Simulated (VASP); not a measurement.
# GaAs: GW0, energies updated in G, by functional

GaAs, F-43m (no. 216), 2 atoms in the cell.

| Functional | Quasiparticle gap on the mesh (eV) | Gap of the starting point on the mesh (eV) | Quasiparticle gap at the zone centre (eV) | Starting gap at the zone centre (eV) | Correction of the gap between the band edges on the mesh (eV) |
|---|---|---|---|---|---|
| LDA | 1.42 | 0.31 | 1.42 | 0.31 | 1.12 |
| PBE | 1.52 | 0.50 | 1.52 | 0.50 | 1.02 |
| PBEsol | 1.49 | 0.43 | 1.49 | 0.43 | 1.06 |
| r2SCAN | 1.69 | 0.98 | 1.69 | 0.98 | 0.71 |
| HSE06 | 1.84 | 1.45 | 1.84 | 1.45 | 0.38 |
| PBE0 | 1.98 | 2.15 | 1.98 | 2.15 | -0.16 |
| HSE03 | 1.78 | 1.26 | 1.78 | 1.26 | 0.52 |
| HF | 3.36 | 7.41 | 3.43 | 7.77 | -4.06 |

Limits: the gaps are those between levels on the mesh, so a band edge that lies off it isn't seen.

## Input of the first row

INCAR.step1:
```
PREC = Accurate
ENCUT = 500
ISMEAR = 0
SIGMA = 0.05
LASPH = T
LREAL = F
GGA = CA
ALGO = Normal
EDIFF = 1E-8
NELM = 150
LWAVE = T
LCHARG = F
KPAR = 4
```

INCAR.step2, as INCAR.step1 but for:
```
- ALGO = Normal
- NELM = 150
+ ALGO = Exact
+ NELM = 1
+ ISTART = 1
+ NBANDS = 216
+ LOPTICS = T
```

INCAR.step3:
```
PREC = Accurate
ENCUT = 500
ISMEAR = 0
SIGMA = 0.05
LASPH = T
LREAL = F
GGA = CA
ALGO = EVGW0
NBANDS = 216
NBANDSGW = 17
ENCUTGW = 160
NOMEGA = 96
PRECFOCK = Fast
ISTART = 1
LWAVE = F
LCHARG = F
NELMGW = 4
OMEGAMAX = 30
KPAR = 4
```

KPOINTS:
```
k-points
0
Gamma
  4 4 4
```

POSCAR:
```
GaAs
1.0
    0.0000000000      2.8268500000      2.8268500000
    2.8268500000      0.0000000000      2.8268500000
    2.8268500000      2.8268500000      0.0000000000
As Ga
1 1
Direct
    0.7500000000      0.7500000000      0.7500000000
    0.0000000000      0.0000000000      0.0000000000
```

Commands (each step's output is kept before the next begins):
```
cat potpaw_LDA.64/As_GW/POTCAR potpaw_LDA.64/Ga_d_GW/POTCAR > POTCAR
cp INCAR.step1 INCAR
mpirun -np 4 vasp_std > vasp.out
cp INCAR.step2 INCAR
mpirun -np 4 vasp_std > vasp.out
cp INCAR.step3 INCAR
mpirun -np 4 vasp_std > vasp.out
```

Changes of row 4 against the first:
```
(all steps)
- GGA = CA
+ METAGGA = R2SCAN
+ LMIXTAU = True
- cat potpaw_LDA.64/As_GW/POTCAR potpaw_LDA.64/Ga_d_GW/POTCAR > POTCAR
+ cat potpaw_PBE.64/As_GW/POTCAR potpaw_PBE.64/Ga_d_GW/POTCAR > POTCAR
```

VASP 6.6.1 took 183 s on 4 cores (Intel Xeon 6975P-C (Granite Rapids)), a shared host.

Follow-up:

The output of some of the VASP runs behind these results holds a warning:

```
Automatic setting of frequency mesh for GW failed. Frequency mesh
properly not suitable for determining QP energies. Consider
increasing number of kpoints.
```

The frequency grid is too coarse. The warning speaks of k-points, but it appears when OMEGAMAX/NOMEGA is more than about half the Kohn–Sham gap, and a denser frequency grid ends it on the same k mesh.

Each run in the table below was done again with the change shown and all else as before, and then once more to test whether that is enough. The warning no longer appears. No other runs are compared here.

| run | change | quantity | first run | second run | third run |
| --- | --- | --- | --- | --- | --- |
| GaAs, PBE, 4×4×4 mesh | NOMEGA 96 → 192, then NOMEGA 288 | quasiparticle gap (eV) | 1.52 | 1.49 | 1.48 |
| GaAs, PBEsol, 4×4×4 mesh | NOMEGA 96 → 192, then NOMEGA 288 | quasiparticle gap (eV) | 1.49 | 1.46 | 1.45 |
| GaAs, LDA, 4×4×4 mesh | NOMEGA 96 → 224, then NOMEGA 336 | quasiparticle gap (eV) | 1.42 | 1.40 | 1.39 |

The first change moves the values by up to 0.03 eV, and the next by up to 0.01 eV, which is a guide to the uncertainty that this setting still leaves. The k mesh, the bands and the response cutoff are unchanged, so this says nothing about their convergence.

All runs used VASP 6.6.1, the later ones in a build with local bug fixes that don't change this comparison. The second runs took 13 min to 19 min each on one core of an Intel Xeon, on a shared host.
